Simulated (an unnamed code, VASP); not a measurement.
One calculation of Pt, two programs

File INCAR:

```
PREC = Accurate
ENCUT = 600
EDIFF = 1E-7
ISMEAR = 0
SIGMA = 0.1
LREAL = F
LASPH = T
NELM = 100
ALGO = Normal
ISIF = 3
LWAVE = F
LCHARG = F
GGA = PE
IBRION = 2
NSW = 90
EDIFFG = -0.04
```

The input KPOINTS:

```
Automatic mesh
0
Gamma
  6 6 4
```

Contents of POSCAR:

```
Pt
1.0
    1.5794096832     -5.0102119859      0.0000000000
    1.5794096832      5.0102119859      0.0000000000
    0.0000000000      0.0000000000      4.1799482854
Pt
4
Direct
    0.0980000000      0.9020000000      0.9100000000
    0.5980000000      0.4020000000      0.5900000000
    0.9020000000      0.0980000000      0.0900000000
    0.4020000000      0.5980000000      0.4100000000
```

Input for the unnamed code:

```yaml
crystal:
  lattice:
    - [1.5794096832, -5.0102119859, 0.0]
    - [1.5794096832, 5.0102119859, 0.0]
    - [0.0, 0.0, 4.1799482854]
  atoms:
    - { symbol: Pt, position: [0.098, 0.902, 0.91] }
    - { symbol: Pt, position: [0.598, 0.402, 0.59] }
    - { symbol: Pt, position: [0.902, 0.098, 0.09] }
    - { symbol: Pt, position: [0.402, 0.598, 0.41] }
basis:
  ecutwfc: 420
kpoints:
  mp_grid: { grid: [6, 6, 4] }
hamiltonian:
  xc: pbe
scf:
  occupations: { method: gaussian, width: 0.1 }
  lower_state_search: "off"
output:
  forces: true
  stress: true
  eigenvalues: true
relax:
  adjacent_minimum: "off"
  f_tol: 0.04
  max_steps: 70
  cell: { stress_tol: 0.4 }
```

Alike in both runs: task relaxation of cell and atoms; functional PBE; k mesh 6 × 6 × 4; occupations gaussian, width 0.1 eV; no spin polarisation.

|  | VASP | unnamed code |
| --- | --- | --- |
| version | VASP 6.6.1 | unnamed code |
| potentials or method | VASP PAW PBE potentials, release 64 (Pt), cutoff 600 eV | scalar-relativistic, plane waves, PAW |
| valence electrons in the cell | 40 | 72 |

|  | VASP | unnamed code | unnamed code less VASP |
| --- | --- | --- | --- |
| gap on the k mesh at the Fermi level, each at its own relaxed structure (eV) | none | none | - |
| relaxed volume (Å³/atom) | 16.24 | 16.27 | +0.025 |
| relaxed cell length with the largest relative difference (Å) | 4.744 | 4.748 | +0.0041 |

A gap of «none» marks a metal or a gap that the smearing closes. VASP's potentials hold 40 valence electrons a cell and the unnamed code's 72, so a difference there can come from the potentials and not from the codes.

The k mesh is coarse, so the values compare programs but aren't converged. Spin-orbit coupling is off throughout. Noted on VASP's run: too few bands were computed for a metal, which may touch its energy and stress.

Refining the calculation:

The output of the VASP run above holds a warning:

```
Your highest band is occupied at some k-points! Unless you are
performing a calculation for an insulator or semiconductor, without
unoccupied bands, you have included TOO FEW BANDS!! Please increase
the parameter NBANDS in file INCAR to ensure that the highest band
is unoccupied at all k-points. It is always recommended to include
a few unoccupied bands to accelerate the convergence of
molecular-dynamics runs (even for insulators or semiconductors),
since the presence of unoccupied bands improves wavefunction
prediction and helps to suppress 'band-crossings'.
```

With 24 bands the highest one wasn't always empty. A run without an empty band can't tell whether further states should be occupied, and if they should, its results are off.

The run was repeated with this line in the INCAR, and nothing else changed:

```
NBANDS = 34
```

The warning no longer appears.

|  | first run | second run |
| --- | --- | --- |
| relaxed volume per atom (Å³) | 16.24 | 16.24 |
| relaxed length of the third cell vector (Å) | 4.744 | 4.743 |

Here the values hardly move, which could only be known by checking.

Both runs used VASP 6.6.1, the later one in a build with local bug fixes.
